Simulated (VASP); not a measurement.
Write the native input for VASP 6.6.1 that does the following.

* Task: single point
* Functional: PBE
* Potentials or basis: VASP PAW PBE potentials, release 64 (Sr_sv, Al, Zn, C_h, N_h)
* Cutoff: 1330 eV
* k mesh: 6 × 6 × 6
* Occupations: gaussian, width 0.1 eV
* Spin: no spin polarisation
* Dipole correction: no
* Further INCAR settings: LREAL = Auto; ALGO = Normal; EDIFF = 1e-06; NBANDS = 52

The structure of SrAlZnC6N6 lies in POSCAR:

```
SrAlZnC6N6
1.0
    0.0000000000      5.3919822446      5.3919822446
    5.3919822446      0.0000000000      5.3919822446
    5.3919822446      5.3919822446      0.0000000000
Sr Al Zn C N
1 1 1 6 6
Direct
    0.2500000000      0.2500000000      0.2500000000
    0.0000000000      0.0000000000      0.0000000000
    0.5000000000      0.5000000000      0.5000000000
    0.8066478147      0.1933521853      0.1933521853
    0.8066478147      0.1933521853      0.8066478147
    0.8066478147      0.8066478147      0.1933521853
    0.1933521853      0.8066478147      0.8066478147
    0.1933521853      0.8066478147      0.1933521853
    0.1933521853      0.1933521853      0.8066478147
    0.6983127364      0.3016872636      0.3016872636
    0.6983127364      0.3016872636      0.6983127364
    0.6983127364      0.6983127364      0.3016872636
    0.3016872636      0.6983127364      0.6983127364
    0.3016872636      0.6983127364      0.3016872636
    0.3016872636      0.3016872636      0.6983127364
```

One way to write it, as run:

INCAR

```
SYSTEM = SrAlZnC6N6
PREC = Accurate
ENCUT = 1330
EDIFF = 1E-6
ISMEAR = 0
SIGMA = 0.1
LREAL = Auto
LASPH = .True.
NELM = 120
ALGO = Normal
ISIF = 2
LWAVE = .False.
LCHARG = .False.
GGA = PE
NBANDS = 52
GGA_COMPAT = .False.
```

KPOINTS

```
regular mesh
0
Gamma
  6 6 6
  0 0 0
```

Potentials or basis: VASP PAW PBE potentials, release 64 (Sr_sv, Al, Zn, C_h, N_h).

Launch:

```sh
$ cat potpaw_PBE.64/Sr_sv/POTCAR potpaw_PBE.64/Al/POTCAR potpaw_PBE.64/Zn/POTCAR potpaw_PBE.64/C_h/POTCAR potpaw_PBE.64/N_h/POTCAR > POTCAR
$ mpirun -np 1 vasp_std > vasp.out
```

Results of the run:

```json
{
  "Pressure": "-0.2 GPa",
  "Largest force": "0.007 eV/Å",
  "Band gap on the k mesh": "zero (an odd number of electrons rules out a gap without spin polarisation)"
}
```

Caveat: an odd number of electrons without spin polarisation forces a metal; a magnetic or distorted state may lie lower.

It took 30 min on 1 thread of Intel(R) Xeon(R) 6975P-C (Granite Rapids), with other jobs on the host, peak memory 2 GiB.

Refining the calculation:

There is a fault in the input of the VASP run above. LREAL = Auto evaluates the projectors on a real-space grid. That approximation is meant to save time in large cells, and LREAL = .FALSE. avoids its error.

So the calculation was run again with this line in the INCAR, and nothing else changed:

```
LREAL = .FALSE.
```

|  | first run | second run |
| --- | --- | --- |
| energy per atom, σ → 0 (eV) | -7.2614 | -7.2596 |
| pressure (GPa) | -0.19 | -0.02 |
| largest force on an atom (eV/Å) | 0.007 | 0.024 |

Here the changes are small in absolute terms, which could only be known by checking.

Both runs used VASP 6.6.1, the later one in a build with local bug fixes that don't change this comparison. The second took 41 min on one core of an Intel Xeon Platinum 8259CL, on a shared host.
